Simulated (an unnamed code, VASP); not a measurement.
# Ga2SiS in VASP and in the unnamed code

File INCAR:

```
SYSTEM = Ga2SiS
PREC = Accurate ; ENCUT = 500
EDIFF = 1E-7 ; ISMEAR = 0
SIGMA = 0.15 ; LREAL = .False.
LASPH = .True. ; NELM = 120
ALGO = Normal ; ISIF = 3
LWAVE = .False. ; LCHARG = .False.
GGA = PE ; IBRION = 2
NSW = 36 ; EDIFFG = -0.08
GGA_COMPAT = .False. ; NELMIN = 4
```

The input KPOINTS:

```
regular mesh
0
Gamma
  4 4 2
  0 0 0
```

Contents of POSCAR:

```
Ga2SiS
1.0
    3.4721883000      0.0000000000      0.0000000000
    0.0000000000      3.4721883000      0.0000000000
    0.0000000000      0.0000000000      6.8171473000
Ga Si S
2 1 1
Direct
    0.0000000000      0.0000000000      0.7504757600
    0.0000000000      0.0000000000      0.2495242400
    0.5000000000      0.5000000000      0.5000000000
    0.5000000000      0.5000000000      0.0000000000
```

Input for the unnamed code:

```yaml
crystal:
  lattice:
    - [3.4721883, 0.0, 0.0]
    - [0.0, 3.4721883, 0.0]
    - [0.0, 0.0, 6.8171473]
  atoms:
    - { symbol: Ga, position: [0.0, 0.0, 0.75047576] }
    - { symbol: Ga, position: [0.0, 0.0, 0.24952424] }
    - { symbol: Si, position: [0.5, 0.5, 0.5] }
    - { symbol: S, position: [0.5, 0.5, 0.0] }
basis:
  ecutwfc: 420
kpoints:
  mp_grid: { grid: [4, 4, 2] }
hamiltonian:
  xc: pbe
scf:
  occupations: { method: gaussian, width: 0.15 }
  lower_state_search: "off"
output:
  forces: true
  stress: true
  eigenvalues: true
relax:
  adjacent_minimum: "off"
  f_tol: 0.08
  max_steps: 16
  cell: { stress_tol: 0.8 }
```

Alike in both runs: task relaxation of cell and atoms; functional PBE; k mesh 4 × 4 × 2; occupations gaussian, width 0.15 eV; no spin polarisation.

|  | VASP | unnamed code |
| --- | --- | --- |
| version | VASP 6.6.1 | unnamed code |
| potentials or method | VASP PAW PBE potentials, release 64 (Ga_d, Si, S) | scalar-relativistic, plane waves, PAW |
| plane-wave cutoff (eV) | 500 | 420 |
| valence electrons in the cell | 36 | 36 |

The unnamed code gave:

```
gap on the k mesh at the Fermi level, each at its own relaxed structure (eV)  : none
relaxed volume (Å³/atom)                                                      : 17.24
relaxed length of the cell vector where the two differ most in proportion (Å) : 3.373
```

Question: Which values does VASP return?

Answer: gap on the k mesh at the Fermi level, each at its own relaxed structure (eV): none; relaxed volume (Å³/atom): 17.30; relaxed length of the cell vector where the two differ most in proportion (Å): 3.382.

A gap of «none» marks a metal or a gap that the smearing closes.

The k mesh is coarse, so the values compare programs but aren't converged. Noted on VASP's run: the volume moved by over 15 %; the highest band isn't always empty, so the run may have too few bands.

How long it took:

|  | VASP | unnamed code |
| --- | --- | --- |
| wall time | not given | 12 s |
| run on | 1 core | 1 thread |
| processor | Intel Xeon 8481C | Arm Neoverse V2 |
| launch command | `mpirun -np 1 vasp_std > vasp.out` | `dft run input.yaml --threads 1 --pin off --max-ram 2560MiB --backend cpu --events-out ev --progress --plain --runs-dir out` |

Each time is that of a single run on a shared host, so it is rough. The unnamed code's time covers its whole relaxation, of 6 steps. The unnamed code was a development build. These times show the scale of the cost.

Refining the calculation:

There is a warning in the output of the VASP run above:

```
Your highest band is occupied at some k-points! Unless you are
performing a calculation for an insulator or semiconductor, without
unoccupied bands, you have included TOO FEW BANDS!! Please increase
the parameter NBANDS in file INCAR to ensure that the highest band
is unoccupied at all k-points. It is always recommended to include
a few unoccupied bands to accelerate the convergence of
molecular-dynamics runs (even for insulators or semiconductors),
since the presence of unoccupied bands improves wavefunction
prediction and helps to suppress 'band-crossings'.
```

With 22 bands the highest one wasn't always empty. A run without an empty band can't tell whether further states should be occupied, and if they should, its results are off.

The run was repeated with this line in the INCAR, and nothing else changed:

```
NBANDS = 31
```

The warning no longer appears.

|  | first run | second run |
| --- | --- | --- |
| relaxed volume per atom (Å³) | 17.30 | 17.30 |
| relaxed length of the first cell vector (Å) | 3.382 | 3.383 |

Here the values hardly move, which could only be known by checking.

Both runs used VASP 6.6.1, the later one in a build with local bug fixes.
